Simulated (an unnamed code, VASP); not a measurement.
## Two plane-wave programs on MgO

```
Mg O
1.0
     2.98209    0.00000    0.00000
    -1.49105    2.58257    0.00000
     0.00000    0.00000    2.71988
Mg O
1 1
Direct
  0.00000 0.00000 0.00000
  0.33333 0.66667 0.50000
```

Change from the starting cell: strain +0.015 along x and y, +0.015 along z, atoms carried along.

Alike in both runs: task single point; functional LDA; k mesh 9 × 9 × 8; occupations gaussian, width 0.05 eV; no spin polarisation.

|  | VASP | unnamed code |
| --- | --- | --- |
| version | VASP 6.6.1 | unnamed code |
| potentials or method | VASP PAW LDA potentials, release 64 (Mg_sv, O), cutoff 600 eV | scalar-relativistic, plane waves, PAW |
| valence electrons in the cell | 16 | 16 |

The unnamed code gave:

```
gap on the k mesh at the Fermi level (eV) : 2.63
least direct gap on the mesh (eV)         : 3.02
```

Problem. What did VASP give for the same quantities?

Solution. gap on the k mesh at the Fermi level (eV): 2.65; least direct gap on the mesh (eV): 3.04.

LDA's correlation is that of Perdew and Zunger in VASP and of Perdew and Wang (1992) in the unnamed code.

Noted on VASP's run: the cutoff is short for stress, so the pressure is rough.

Checking the settings:

There is a fault in the input of the VASP run above. ENCUT = 600 eV leaves little margin over the default cutoff (ENMAX) of the Mg_sv potential. An incomplete basis shows most in the stress, where it acts as a false pressure (Pulay stress), and so also in a relaxed cell. The usual choice for stresses is about 1.3 times the largest ENMAX.

The run was repeated with this line in the INCAR, and nothing else changed:

```
ENCUT = 650
```

|  | first run | second run |
| --- | --- | --- |
| pressure (GPa) | -14.19 | -14.51 |
| gap on the k mesh (eV) | 2.65 | 2.65 |

With the change the pressure falls by 0.32 GPa. As far as this setting goes, the second run's values are the better ones. The other settings and the input cell are as before, and weren't tested.

Both runs used VASP 6.6.1, the later one in a build with local bug fixes that don't change this comparison.

Launch command of the VASP run:

```sh
cat potpaw_LDA.64/Mg_sv/POTCAR potpaw_LDA.64/O/POTCAR > POTCAR
mpirun -np 1 vasp_std > vasp.out
```
